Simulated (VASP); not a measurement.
# Al9O in VASP: further runs

The runs below take Al9O through single point, relaxation of the atoms, with PBE.

Program: VASP 6.6.1. These are calculated values, not measurements. Logs are shortened: lines on timing, memory, paths and dates and some standing lists are left out, and cuts for length are marked.

### Step 1. The cell of the first run

The cell holds a slab with vacuum, 10 atoms: a = 2.854 Å, b = 2.854 Å, c = 34.261 Å, α = 90.00°, β = 90.00°, γ = 120.00°.

### Step 2. Single point, PBE

INCAR

```
  ALGO = Normal
  DIPOL = 0.5 0.5 0.420
  EDIFF = 1E-6
  ENCUT = 520
  GGA = PE
  IDIPOL = 3
  ISIF = 2
  ISMEAR = 0
  LASPH = True
  LCHARG = True
  LDIPOL = True
  LELF = True
  LREAL = False
  LVACPOTAV = True
  LVHAR = True
  LWAVE = False
  NBANDS = 28
  NELM = 100
  PREC = Accurate
  SIGMA = 0.1
```

KPOINTS

```
k-points
0
Gamma
  9 9 1
```

POSCAR

```
Al9O
1.0
    2.8535431555      0.0000000000      0.0000000000
   -1.4267715777      2.4712408634      0.0000000000
    0.0000000000      0.0000000000     34.2605579378
Al O
9 1
Direct
    0.3333333333      0.6666666666      0.1167523310
    0.0000000000      0.0000000000      0.1852090283
    0.6666666667      0.3333333334      0.2536657256
    0.0000000000      0.0000000000      0.3221224229
    0.3333333333      0.6666666666      0.3899858424
    0.0000000000      0.0000000000      0.4578168570
    0.6666666667      0.3333333334      0.5268325032
    0.0000000000      0.0000000000      0.5950901729
    0.3333333333      0.6666666666      0.6643370484
    0.3333333333      1.1666666667      0.6907890436
```

Potentials or basis: VASP PAW PBE potentials, release 64 (Al, O).

On the command line:

```
cat potpaw_PBE.64/Al/POTCAR potpaw_PBE.64/O/POTCAR > POTCAR
mpirun -np 1 vasp_std > vasp.out
```

OUTCAR:

```text
EDIFF = 1E-6
   ENCUT = 520
   GGA = PE
   ISIF = 2
   ISMEAR = 0
   LASPH = True
   LREAL = False
   NELM = 100
   PREC = Accurate

 ion  position               nearest neighbor table
   1  0.333  0.667  0.117-   2 2.87   2 2.87   2 2.87
   2  0.000  0.000  0.185-   1 2.87   3 2.87   3 2.87   1 2.87   3 2.87   1 2.87
   3  0.667  0.333  0.254-   2 2.87   4 2.87   2 2.87   4 2.87   2 2.87   4 2.87
   4  0.000  0.000  0.322-   5 2.85   5 2.85   5 2.85   3 2.87   3 2.87   3 2.87
   5  0.333  0.667  0.390-   6 2.85   6 2.85   6 2.85   4 2.85   4 2.85   4 2.85
   6  0.000  0.000  0.458-   5 2.85   5 2.85   5 2.85   7 2.88   7 2.88   7 2.88
   7  0.667  0.333  0.527-   8 2.86   8 2.86   8 2.86   6 2.88   6 2.88   6 2.88
   8  0.000  0.000  0.595-   7 2.86   7 2.86   7 2.86   9 2.89   9 2.89   9 2.89
   9  0.333  0.667  0.664-  10 1.69  10 1.69  10 2.63  10 2.63   8 2.89   8 2.89   8 2.89
  10  0.333  0.167  0.691-   9 1.69   9 1.69   9 2.63   9 2.63

  LATTYP: Found a hexagonal cell.
 ALAT       =     2.8535431555
 C/A-ratio  =    12.0063219902

  Lattice vectors:

 A1 = (   2.8535431555,   0.0000000000,   0.0000000000)
 A2 = (  -1.4267715777,   2.4712408634,   0.0000000000)
 A3 = (   0.0000000000,   0.0000000000,  34.2605579378)

Analysis of symmetry for initial positions (statically):
=====================================================================
 Subroutine PRICEL returns:
 Original cell was already a primitive cell.

 Routine SETGRP: Setting up the symmetry group for a
 hexagonal supercell.

 Subroutine GETGRP returns: Found  2 space group operations
 (whereof  2 operations were pure point group operations)
 out of a pool of 24 trial point group operations.

The static configuration has the point symmetry C_1h.

Analysis of symmetry for dynamics (positions and initial velocities):
=====================================================================
 Subroutine PRICEL returns:
 Original cell was already a primitive cell.

 Routine SETGRP: Setting up the symmetry group for a
 hexagonal supercell.

 Subroutine GETGRP returns: Found  2 space group operations
 (whereof  2 operations were pure point group operations)
 out of a pool of 24 trial point group operations.

The dynamic configuration has the point symmetry C_1h.

 Subroutine INISYM returns: Found  2 space group operations
 (whereof  2 operations are pure point group operations),
 and found     1 'primitive' translations

----------------------------------------------------------------------------------------

                                     Primitive cell

  volume of cell :     241.5983

  direct lattice vectors                    reciprocal lattice vectors
     2.853543156  0.000000000  0.000000000     0.350441520  0.202327506  0.000000000
    -1.426771578  2.471240863  0.000000000     0.000000000  0.404655012  0.000000000
     0.000000000  0.000000000 34.260557938     0.000000000  0.000000000  0.029188083

  length of vectors
     2.853543156  2.853543155 34.260557938     0.404655011  0.404655012  0.029188083

  position of ions in fractional coordinates (direct lattice)
     0.333333333  0.666666667  0.116752331
     0.000000000  0.000000000  0.185209028
     0.666666667  0.333333333  0.253665726
     0.000000000  0.000000000  0.322122423
     0.333333333  0.666666667  0.389985842
     0.000000000  0.000000000  0.457816857
     0.666666667  0.333333333  0.526832503
     0.000000000  0.000000000  0.595090173
     0.333333333  0.666666667  0.664337048
     0.333333333  0.166666667  0.690789044

  ion indices of the primitive-cell ions
   primitive index   ion index
                 1           1
                 2           2
                 3           3
                 4           4
                 5           5
                 6           6
                 7           7
                 8           8
                 9           9
                10          10

----------------------------------------------------------------------------------------

 KPOINTS: k-points

Automatic generation of k-mesh.
 Grid dimensions read from file:
 generate k-points for:    9    9    1

 Generating k-lattice:

  Cartesian coordinates                     Fractional coordinates (reciprocal lattice)
     0.038937947  0.022480834  0.000000000     0.111111111  0.000000000  0.000000000
     0.000000000  0.044961668  0.000000000     0.000000000  0.111111111  0.000000000
     0.000000000  0.000000000  0.029188083     0.000000000  0.000000000  1.000000000

  Length of vectors
     0.044961668  0.044961668  0.029188083

  Shift w.r.t. Gamma in fractional coordinates (k-lattice)
     0.000000000  0.000000000  0.000000000

 Subroutine IBZKPT returns following result:
 ===========================================

 Found     25 irreducible k-points:

 Following reciprocal coordinates:
            Coordinates               Weight
  0.000000  0.000000  0.000000      1.000000
  0.111111  0.000000  0.000000      2.000000
  0.000000  0.111111  0.000000      4.000000
  0.222222 -0.000000  0.000000      2.000000
  0.000000  0.222222  0.000000      4.000000
  0.333333 -0.000000  0.000000      2.000000
[... 16 lines left out ...]
 -0.222222 -0.444444  0.000000      4.000000
  0.444444  0.333333  0.000000      4.000000
   k-points           NKPTS =     25   k-points in BZ     NKDIM =     25   number of bands    NBANDS=     28
   number of dos      NEDOS =    301   number of ions     NIONS =     10
   total plane-waves  NPLWV = 147456
   dimension x,y,z NGX =    24 NGY =   24 NGZ =  256
   dimension x,y,z NGXF=    48 NGYF=   48 NGZF=  512
   ions per type =               9   1
   NGX,Y,Z   is equivalent  to a cutoff of  13.98, 13.98, 12.42 a.u.
   NGXF,Y,Z  is equivalent  to a cutoff of  27.96, 27.96, 24.84 a.u.
 SYSTEM =  unknown system
   PREC   = accura    normal or accurate (medium, high low for compatibility)
   ISTART =      0    job   : 0-new  1-cont  2-samecut
   ICHARG =      2    charge: 1-file 2-atom 10-const
   ISPIN  =      1    spin polarized calculation?
   LNONCOLLINEAR =      F non collinear calculations
   LSORBIT =      F    spin-orbit coupling
   LASPH  =      T    aspherical Exc in radial PAW
   ENCUT  =  520.0 eV  38.22 Ry    6.18 a.u.   5.31  5.31 63.70*2*pi/ulx,y,z
   NELM   =    100;   NELMIN=  2; NELMDL= -5     # of ELM steps
   EDIFF  = 0.1E-05   stopping-criterion for ELM
   LREAL  =      F    real-space projection
   EDIFFG = 0.1E-04   stopping-criterion for IOM
   NSW    =      0    number of steps for IOM
   IBRION =     -1    ionic relax: 0-MD 1-quasi-New 2-CG
   NFREE  =      0    steps in history (QN), initial steepest desc. (CG)
   ISIF   =      2    stress and relaxation
   ISYM   =      2    0-nonsym 1-usesym 2-fastsym
   POTIM  = 0.5000    time-step for ionic-motion
   TEBEG  =    0.0;   TEEND  =   0.0 temperature during run
   PSTRESS=    0.0 pullay stress
   NELECT =      33.0000    total number of electrons
   NUPDOWN=      -1.0000    fix difference up-down
   EMIN   =  10.00;   EMAX   =-10.00  energy-range for DOS
   EFERMI =   0.00;   METHOD = LEGACY
   ISMEAR =     0;   SIGMA  =   0.10  broadening in eV -4-tet -1-fermi 0-gaus
   EFERMI_NEDOS =   21; number of points for ismear=-14 and -15
   IALGO  =     38    algorithm
   IMIX   =      4    mixing-type and parameters
     AMIX     =   0.40;   BMIX     =  1.00
     AMIX_MAG =   1.60;   BMIX_MAG =  1.00
  volume/ion in A,a.u.               =      24.16       163.04
  Fermi-wavevector in a.u.,A,eV,Ry     =   0.843105  1.593237  9.671368  0.710825
  Thomas-Fermi vector in A             =   1.957919
   LORBIT       =      0    0 simple, 1 ext, 2 COOP (PROOUT), +10 PAW based schemes
   GGA     = PE    functional components
   LHFCALC =     F    Hartree Fock is set to
   AEXX    =    0.0000 exact exchange contribution
   IVDW    =     0    specifies the selected vdW correction
   LEPSILON=     F    determine dielectric tensor
   LRPA    =     F    only Hartree local field effects (RPA)
 non-spin polarized calculation
 Gauss-broadening in eV      SIGMA  =   0.10
  energy-cutoff  :      520.00
  volume of cell :      241.60
 maximum number of plane-waves:      6547
 NGX is ok and might be reduce to    24
   NGX = 11   NGY = 11   NGZ =127

 dipolmoment           0.000000      0.000000     -0.015427 electrons x Angstroem

 number of electron      33.0000003 magnetization

 dipolmoment           0.000000      0.000000      0.110369 electrons x Angstroem

 Free energy of the ion-electron system (eV)
  ---------------------------------------------------
  ext. energy  EPLUGINS =         0.00000000
  ---------------------------------------------------
  free energy    TOTEN  =       -41.41235883 eV

  energy without entropy =      -41.38701367  energy(sigma->0) =      -41.39968625

 E-fermi :   2.9714     XC(G=0):  -6.9786

 val. band max:        2.9645608222   @ k =  -0.4444   0.3333   0.0000
 cond. band min:       2.9743459623   @ k =  -0.1111   0.4444   0.0000
 fundamental gap:      0.0097851400
 Fermi energy:         2.9713833644

 k-point     1 :       0.0000    0.0000    0.0000
  band No.  band energies     occupation
      1     -16.7960      2.00000
      2      -8.0960      2.00000
      3      -7.8210      2.00000
      4      -7.4375      2.00000
      5      -6.8413      2.00000
      6      -6.0985      2.00000
[... 20 lines left out ...]
     27      13.7443      0.00000
     28      13.7494      0.00000

 k-point     2 :       0.1111    0.0000    0.0000
  band No.  band energies     occupation
      1     -16.6891      2.00000
      2      -7.7974      2.00000
      3      -7.5236      2.00000
      4      -7.1420      2.00000
      5      -6.5483      2.00000
      6      -5.8100      2.00000
[... 674 lines left out ...]
 k-point    24 :       0.4444    0.3333    0.0000
  band No.  band energies     occupation
      1     -15.6641      2.00000
      2      -3.7006      2.00000
      3      -2.5309      2.00000
      4      -2.2946      2.00000
      5      -2.0330      2.00000
      6      -1.7167      2.00000
[... 20 lines left out ...]
     27       5.5050      0.00000
     28       5.7025      0.00000

 [... further k-points ...]
[... 5 lines left out ...]
  --------------------------------------------------------------------------------------
  -------------------------------------------------------------------------------------
  Total        1.5536060      3.4440050      0.6262101     -1.6371335      0.1684140      0.2917017
  in kB       10.3028533     22.8391743      4.1527588    -10.8567725      1.1168501      1.9344412
  external PRESSURE =      12.4315954 kB  Pullay stress =       0.0000000 kB

 VOLUME and BASIS-vectors are now :
 -----------------------------------------------------------------------------
  energy-cutoff  :      520.00
  volume of cell :      241.60
      direct lattice vectors                 reciprocal lattice vectors
     2.853543156  0.000000000  0.000000000     0.350441520  0.202327506  0.000000000
    -1.426771578  2.471240863  0.000000000     0.000000000  0.404655012  0.000000000
     0.000000000  0.000000000 34.260557938     0.000000000  0.000000000  0.029188083

 POSITION                                       TOTAL-FORCE (eV/Angst)
 -----------------------------------------------------------------------------------
      0.00000      1.64749      4.00000         0.002114      0.001221     -0.064180
      0.00000      0.00000      6.34536        -0.003143     -0.001815      0.038013
      1.42677      0.82375      8.69073        -0.000068     -0.000039     -0.049501
      0.00000      0.00000     11.03609         0.000864      0.000499      0.026377
      0.00000      1.64749     13.36113        -0.003102     -0.001791      0.016619
      0.00000      0.00000     15.68506         0.020867      0.012048      0.111336
      1.42677      0.82375     18.04958        -0.002104     -0.001215     -0.143388
      0.00000      0.00000     20.38812        -0.130604     -0.075404      0.029975
      0.00000      1.64749     22.76056         0.016508      0.009531      0.013606
      0.71339      0.41187     23.66682         0.098667      0.056965      0.021142
 -----------------------------------------------------------------------------------
    total drift:                                0.000128      0.000074     -0.001207

  FREE ENERGIE OF THE ION-ELECTRON SYSTEM (eV)
  ---------------------------------------------------
  free  energy   TOTEN  =       -41.4123588331 eV

  energy  without entropy=      -41.3870136663  energy(sigma->0) =      -41.39968625

 vacuum level on the upper side and lower side of the slab         9.877         7.043
```

It took 8.8 min on 1 thread of Intel Xeon Platinum 8488C (Sapphire Rapids), shared host; peak memory 0.42 GiB.

Results:

| Property | Result |
| --- | --- |
| Free energy | -41.4124 eV |
| Largest force | 0.154 eV/Å |
| Band gap on the k mesh | zero (an odd number of electrons rules out a gap without spin polarisation) |

Forces on the atoms (eV/Å):
```
Al   0.002  0.001 -0.064
Al  -0.003 -0.002  0.038
Al   0.000  0.000 -0.050
Al   0.001  0.000  0.026
Al  -0.003 -0.002  0.017
Al   0.021  0.012  0.111
Al  -0.002 -0.001 -0.143
Al  -0.131 -0.075  0.030
Al   0.017  0.010  0.014
O    0.099  0.057  0.021
```

Caveat: an odd number of electrons without spin polarisation forces a metal; a magnetic or distorted state may lie lower.

### Step 3. Single point, PBE

INCAR

```
  PREC = Accurate
  ENCUT = 520
  EDIFF = 1E-7
  ISMEAR = 0
  SIGMA = 0.1
  LREAL = F
  LASPH = T
  NELM = 80
  ALGO = Normal
  ISIF = 2
  LWAVE = F
  LCHARG = F
  LDIPOL = T
  IDIPOL = 3
  DIPOL = 0.5 0.5 0.422
  GGA = PE
  NBANDS = 28
```

KPOINTS

```
Automatic mesh
0
Gamma
  9 9 1
```

POSCAR

```
Al9O
1.0
    2.8535431555      0.0000000000      0.0000000000
   -1.4267715777      2.4712408634      0.0000000000
    0.0000000000      0.0000000000     34.2605579378
Al O
9 1
Direct
    0.3333333333      0.6666666667      0.1167523310
    0.0000000000      0.0000000000      0.1852090283
    0.6666666667      0.3333333333      0.2536657256
    0.0000000000      0.0000000000      0.3221224229
    0.3333333333      0.6666666667      0.3899858424
    0.0000000000      0.0000000000      0.4578168570
    0.6666666667      0.3333333333      0.5268325032
    0.0000000000      0.0000000000      0.5950901729
    0.3333333333      0.6666666667      0.6643370484
    0.5000000000      1.0000000000      0.7050443945
```

Potentials or basis: VASP PAW PBE potentials, release 64 (Al, O).

On the command line:

```
cat potpaw_PBE.64/Al/POTCAR potpaw_PBE.64/O/POTCAR > POTCAR
mpirun -np 1 vasp_std > vasp.out
```

Run time: 9.4 min. Hardware: 1 thread of Intel Xeon Platinum 8488C (Sapphire Rapids), shared host; peak memory 0.43 GiB.

The run converged. Its results:

| Item | Value |
| --- | --- |
| Free energy | -38.9216 eV |
| Largest force | 3.173 eV/Å |
| Band gap on the k mesh | zero (an odd number of electrons rules out a gap without spin polarisation) |

Forces in eV/Å, atoms in the order of the input:
```
Al   0.000  0.001 -0.061
Al   0.000  0.001  0.040
Al   0.000 -0.005 -0.040
Al   0.000  0.003  0.012
Al   0.000  0.009  0.019
Al   0.000  0.000  0.154
Al   0.000  0.013 -0.212
Al   0.000 -0.029  0.270
Al   0.000 -3.161 -0.271
O    0.000  3.168  0.088
```

Levels at points of the mesh, in eV from the Fermi level:
```csv
k point,band 14,band 15,band 16,band 17,band 18,band 19
"(0.00, 0.00, 0.00)",-0.16,0.26,0.35,1.66,3.07,4.15
```

Caveat: an odd number of electrons without spin polarisation forces a metal; a magnetic or distorted state may lie lower.

(Continued in part 2 of 2.)

The «fundamental gap» in VASP's log is the distance between the sampled levels on either side of the Fermi energy, which even a metal has on a finite mesh.
